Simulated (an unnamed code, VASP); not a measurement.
# Cross-check of SnO2 between VASP and the unnamed code, part 3 of 3

Aim: how closely do two programs agree when they are given the same cell, functional and k mesh? The cell is taken from a series of runs on this material, whose earlier steps may have relaxed, scaled, displaced or heated it; both programs get it as it stands.

VASP 6.6.1 and the unnamed code.

So far: VASP: zone-centre phonons, PBE, pair 1; the unnamed code: zone-centre phonons, PBE, pair 1; Side by side; the unnamed code: zone-centre phonons, PBE, pair 2; VASP: zone-centre phonons, PBE, pair 2; Differences.

**8. The unnamed code: zone-centre phonons, PBE, pair 3**

Level of this step: the unnamed code beside VASP: Kohn-Sham DFT, plane waves, PBE (unnamed code).

Second derivatives magnify differences that forces hide, and they need a tight electronic threshold.

The cell is taken from a series of runs on this material, whose earlier steps may have relaxed, scaled, displaced or heated it; both programs get it as it stands.

The input, input.yaml:

```yaml
crystal:
  lattice:
    - [3.2272770113, 0.0, 0.0]
    - [-1.6136385057, 2.7390057992, 0.0]
    - [0.0, 0.0, 28.308]
  atoms:
    - { symbol: Sn, position: [0.0, 0.0, 0.3532570298] }
    - { symbol: O, position: [0.3337012516, 0.6674025031, 0.3895092892] }
    - { symbol: O, position: [0.6662987484, 0.3325974969, 0.3170047704] }
  periodic: [true, true, false]
kpoints:
  mp_grid: { grid: [9, 9, 1] }
hamiltonian:
  xc: pbe
  pseudopotentials: { kind: paw, paw: { folder: soft_1 } }
scf:
  occupations: { method: fixed }
output:
  eigenvalues: true
phonons:
  method: dfpt
```

Command:

```
dft run input.yaml --threads 4 --pin off --max-ram 16384MiB --backend cpu --events-out ev --progress --plain --runs-dir out
```

Numbers of over 12 decimals in the logs are rounded to 6 here.

Output:

```text
[...]
Crystal: 3 atoms, lattice volume = 250.229 Å³
Basis set: ecut = 420 eV, 4907 PW (Γ), exchange–correlation on 48×48×384 points (8 copies of the dense FFT grid, shifted against one another)
Bands: 17, of which v1, the nominal top of the filled ones, is band 13 counted from 1 (12 counted from 0)
Symmetry: 4 space group operations
[...]
k-point 2: bands = [... 9 lower, -10.4215, -9.6516, -8.8729, -8.5999, -3.9177, -1.3106, 0.4422, 0.8049]
  k-point 24: bands = [... 9 lower, -11.2583, -10.0600, -8.9719, -8.4103, -2.5398, 0.4749, 0.7511, 2.4715]
[...]
ASR residual: 1.824e-4 → 0.000e0 eV/Å²; symmetrization residual: 8.620e-6 eV/Å²
[...]
ASR residual per site (eV/Å²): 1.82e-4 2.26e-5 3.09e-5
  Γ frequencies (cm⁻¹): 0.00 0.00 0.00 381.32 400.94 426.90 437.28 483.47 538.55
[...]
[key lines of the parts left out:]
SCF converged after 10 iterations
Free energy (F): -7158.599223 eV
Fermi energy:    -8.410327 eV
```

It took 27 s on 4 threads of Arm Neoverse V2, shared host; peak memory 0.79 GiB.

**9. VASP: zone-centre phonons, PBE, pair 3**

The same cell, functional and mesh now go to VASP, with its own data sets.

The input, INCAR:

```
SYSTEM = SnO2
PREC = Accurate
ENCUT = 600
EDIFF = 1E-08
NELM = 120
ISMEAR = 0
SIGMA = 0.01
LREAL = .FALSE.
ALGO = Normal
GGA = PE
NBANDS = 19
LORBIT = 11
LWAVE = .FALSE.
LCHARG = .FALSE.
ISIF = 2
LDIPOL = .TRUE.
IDIPOL = 3
DIPOL = 0.5 0.5 0.353
LVHAR = .TRUE.
IBRION = 8
LASPH = .TRUE.
GGA_COMPAT = .FALSE.
EFERMI = MIDGAP
NELMDL = -8
KPAR = 2
```

The input, POSCAR:

```
SnO2
1.0
    3.2272770113      0.0000000000      0.0000000000
   -1.6136385057      2.7390057992      0.0000000000
    0.0000000000      0.0000000000     28.3080000000
Sn O
1 2
Direct
    0.0000000000      0.0000000000      0.3532570298
    0.3337012516      0.6674025031      0.3895092892
    0.6662987484      0.3325974969      0.3170047704
```

The input, KPOINTS:

```
Automatic mesh
0
Gamma
9 9 1
0 0 0
```

Potentials, in the order of the species: Sn_d and O (PBE family, release 64).

Command:

```
mpirun -np 2 vasp_std
```

Output:

```text
[... set-up lines as in an earlier step ...]
 entering main loop
       N       E                     dE             d eps       ncg     rms          rms(c)
DAV:   1     0.260258106761E+03    0.26026E+03   -0.12244E+04  1054   0.124E+03
DAV:   2     0.185354165517E+02   -0.24172E+03   -0.23334E+03  1305   0.284E+02
DAV:   3    -0.202793023047E+02   -0.38815E+02   -0.38636E+02  1305   0.138E+02
DAV:   4    -0.211319151115E+02   -0.85261E+00   -0.85222E+00  1295   0.245E+01
[...]
DAV:  25    -0.181686055417E+02   -0.11363E-06   -0.70840E-10  1023   0.163E-04    0.124E-05
DAV:  26    -0.181686055655E+02   -0.23778E-07    0.53674E-11  1137   0.775E-05    0.120E-05
DAV:  27    -0.181686055720E+02   -0.65047E-08    0.99060E-11   896   0.642E-05
   1 F= -.18168606E+02 E0= -.18168606E+02  d E =0.000000E+00
 Linear response reoptimize wavefunctions to high precision
DAV:   1    -0.181686055783E+02   -0.63824E-08    0.96715E-11   944   0.464E-05
DAV:   2    -0.181686055783E+02    0.10914E-10    0.12044E-10  1037   0.158E-05
 Linear response DOF=           6
 Linear response progress:
[...]
RMM:  14    -0.358941324375E+00   -0.30970E-07    0.15033E-08  1987   0.687E-05    0.169E-06
RMM:  15    -0.358941303432E+00    0.20943E-07   -0.36762E-10  1944   0.677E-05    0.942E-07
RMM:  16    -0.358941306971E+00   -0.35394E-08    0.52781E-08  1851   0.642E-05    0.389E-07
 first order change of Fermi-energy   0.17625E+00
 force on displaced ion       2 direction 2 :   0.000  -9.566  -0.360
 Linear response progress:
  Degree of freedom:   6/  6
       N       E                     dE             d eps       ncg     rms          rms(c)
RMM:   1    -0.409922828151E+00   -0.40992E+00    0.22664E-01  2164   0.439E+00
RMM:   2    -0.387727373249E+00    0.22195E-01   -0.21040E-02  1842   0.111E+00    0.263E-01
RMM:   3    -0.388189179064E+00   -0.46181E-03   -0.65708E-03  1765   0.471E-01    0.142E-01
RMM:   4    -0.388203523149E+00   -0.14344E-04   -0.77324E-04  1799   0.194E-01    0.531E-02
[...]
RMM:  22    -0.388990976118E+00   -0.37842E-07    0.91208E-08  2019   0.574E-05    0.283E-07
RMM:  23    -0.388990999195E+00   -0.23077E-07    0.44988E-08  1919   0.556E-05    0.148E-07
RMM:  24    -0.388991003522E+00   -0.43264E-08    0.10957E-07  1856   0.551E-05    0.990E-08
 first order change of Fermi-energy  -0.17544E+01
 force on displaced ion       2 direction 3 :   0.000  -0.382 -15.004
 Linear response finished
```

OUTCAR, selected parts (step 9):

```text
  Total        0.6004421      1.6637011      0.0327759     -0.0000000      0.0081478     -0.0000000
  in kB        3.8445306     10.6524010      0.2098587     -0.0000000      0.0521693     -0.0000000
  external PRESSURE =       4.9022634 kB  Pullay stress =       0.0000000 kB

 POSITION                                       TOTAL-FORCE (eV/Angst)
 -----------------------------------------------------------------------------------
      0.00000      0.00000     10.00000         0.000000      0.000000     -0.000000
      0.00000      1.82802     11.02623        -0.000000      0.003971      0.057999
      1.61364      0.91099      8.97377         0.000000     -0.003971     -0.057999
 -----------------------------------------------------------------------------------
    total drift:                               -0.000000     -0.000000      0.000078

[... 1 part as in an earlier step ...]

[... 1 further part left out ...]
```

**10. Differences**

The two programs side by side:

| quantity | unnamed code | VASP | difference |
| --- | --- | --- | --- |
| frequency 1 of the sorted lists (cm⁻¹) | 0.0 | -43.6 | +43.6 |

That frequency is where the two lists differ most. Here are all the zone-centre modes by rising frequency (cm⁻¹; imaginary ones negative). Three are rigid translations and should lie at zero:

| program | modes |
| --- | --- |
| unnamed code | 0.0, 0.0, 0.0, 381.3, 400.9, 426.9, 437.3, 483.5, 538.5 |
| VASP | -43.6, -0.1, 0.0, 386.4, 406.2, 430.2, 440.8, 486.3, 569.7 |

Not compared: the zone-centre modes one by one (VASP has an acoustic mode far from zero). Where the cell holds vacuum, a pressure given here is an average over it and none of the material.

**11. Summary of results**

| Item | Value |
| --- | --- |
| difference in frequency 1 of the sorted lists (zone-centre phonons, PBE, pair 1) | 44 cm⁻¹ |
| difference in frequency 1 of the sorted lists (zone-centre phonons, PBE, pair 2) | 44 cm⁻¹ |
| difference in frequency 1 of the sorted lists (zone-centre phonons, PBE, pair 3) | 44 cm⁻¹ |

**Reading.** The difference in frequency 1 of the sorted lists is 44 cm⁻¹ (zone-centre phonons, PBE, pair 1). What causes the difference of the zone-centre phonons, PBE, pair 1 pair stays open here. What causes the difference of the zone-centre phonons, PBE, pair 2 pair stays open here. What causes the difference of the zone-centre phonons, PBE, pair 3 pair stays open here. 1 further pair of this series is not shown here. Such differences can come from data sets, numerical settings and the points named under the comparisons, not from the functional's error against experiment.

**Going back: the dipole correction in a response run**

Steps 2 and 6, named below, aren't in this part.

The input of VASP's phonon run in step 9 combines linear response (IBRION = 8) with the dipole correction (LDIPOL). VASP doesn't warn of that, but in this version the combination can spoil the modes that move atoms along the normal. The modes show it: a free slab can be moved in any direction at no cost, so three of them must be zero, yet only two lie within 10 cm⁻¹ of zero.

The rerun leaves the dipole correction out. Changes to INCAR:

```diff
-LDIPOL = .TRUE.
-IDIPOL = 3
-DIPOL = 0.5 0.5 0.353
-LVHAR = .TRUE.
-KPAR = 2
+KPAR = 8
```

KPAR shares the k points among the ranks. Before and after:

| run | LDIPOL |
| --- | --- |
| first run | on |
| rerun | off |
| finite displacements | on |

The modes in cm⁻¹, with imaginary ones negative and each column sorted, so that a row need not be the same vibration throughout:

| no. | first run | rerun | finite displacements | unnamed code, unchanged |
| --- | --- | --- | --- | --- |
| 1 | -43.6 | -0.1 | -0.1 | 0.0 |
| 2 | -0.1 | 0.0 | 0.0 | 0.0 |
| 3 | 0.0 | 0.0 | 0.0 | 0.0 |
| 4 | 386.4 | 386.4 | 386.5 | 381.3 |
| 5 | 406.2 | 406.0 | 405.9 | 400.9 |
| 6 | 430.2 | 430.2 | 430.2 | 426.9 |
| 7 | 440.8 | 440.8 | 440.5 | 437.3 |
| 8 | 486.3 | 484.4 | 484.0 | 483.5 |
| 9 | 569.7 | 536.5 | 540.8 | 538.5 |

Finite displacements (IBRION = 6) are an independent check, and do work with the dipole correction. Row by row, the rerun and that check differ by at most 4.3 cm⁻¹. The first run was on 2 MPI ranks of Intel Xeon Platinum 8259CL at 2.50GHz (Skylake/Cascade Lake), shared host. The new runs used another build of VASP 6.6.1, on 8 MPI ranks of AMD EPYC (Zen 3) in a virtual machine, shared host.

Other runs of this study shared this setting, and were rerun too (modes are numbered from the lowest):

| run | quantity | first | rerun |
| --- | --- | --- | --- |
| PBE phonon run, first cell vector 3.195 Å (step 2) | mode 1 (cm⁻¹) | -43.6 | -0.2 |
|  | mode 9 (cm⁻¹) | 569.0 | 535.6 |
| PBE phonon run, first cell vector 3.163 Å (step 6) | mode 1 (cm⁻¹) | -43.6 | -0.3 |
|  | mode 9 (cm⁻¹) | 569.6 | 536.4 |

Row by row, the first run and the rerun differ most at no. 1 (-43.6 against -0.1 cm⁻¹) and no. 9 (569.7 against 536.5 cm⁻¹). Row by row, the rerun and the unnamed code differ by at most 5.1 cm⁻¹. The new values replace the first ones. The other numbers above are still those of the first settings.

[Lines on the potential files, build, host, timing and source positions are cut from VASP's logs without a mark.]

[Logs are printed without paths, hosts, clocks, repeated set-up lines and the standing remarks that a program may print on its own settings, such as how far it seeks lower states.]

[Hosts, paths, dates, database ids (printed as entryN), source tags and the programs' standing remarks are cut or masked in the printed files.]

[VASP runs that did not converge can be left out without a line of their own.]
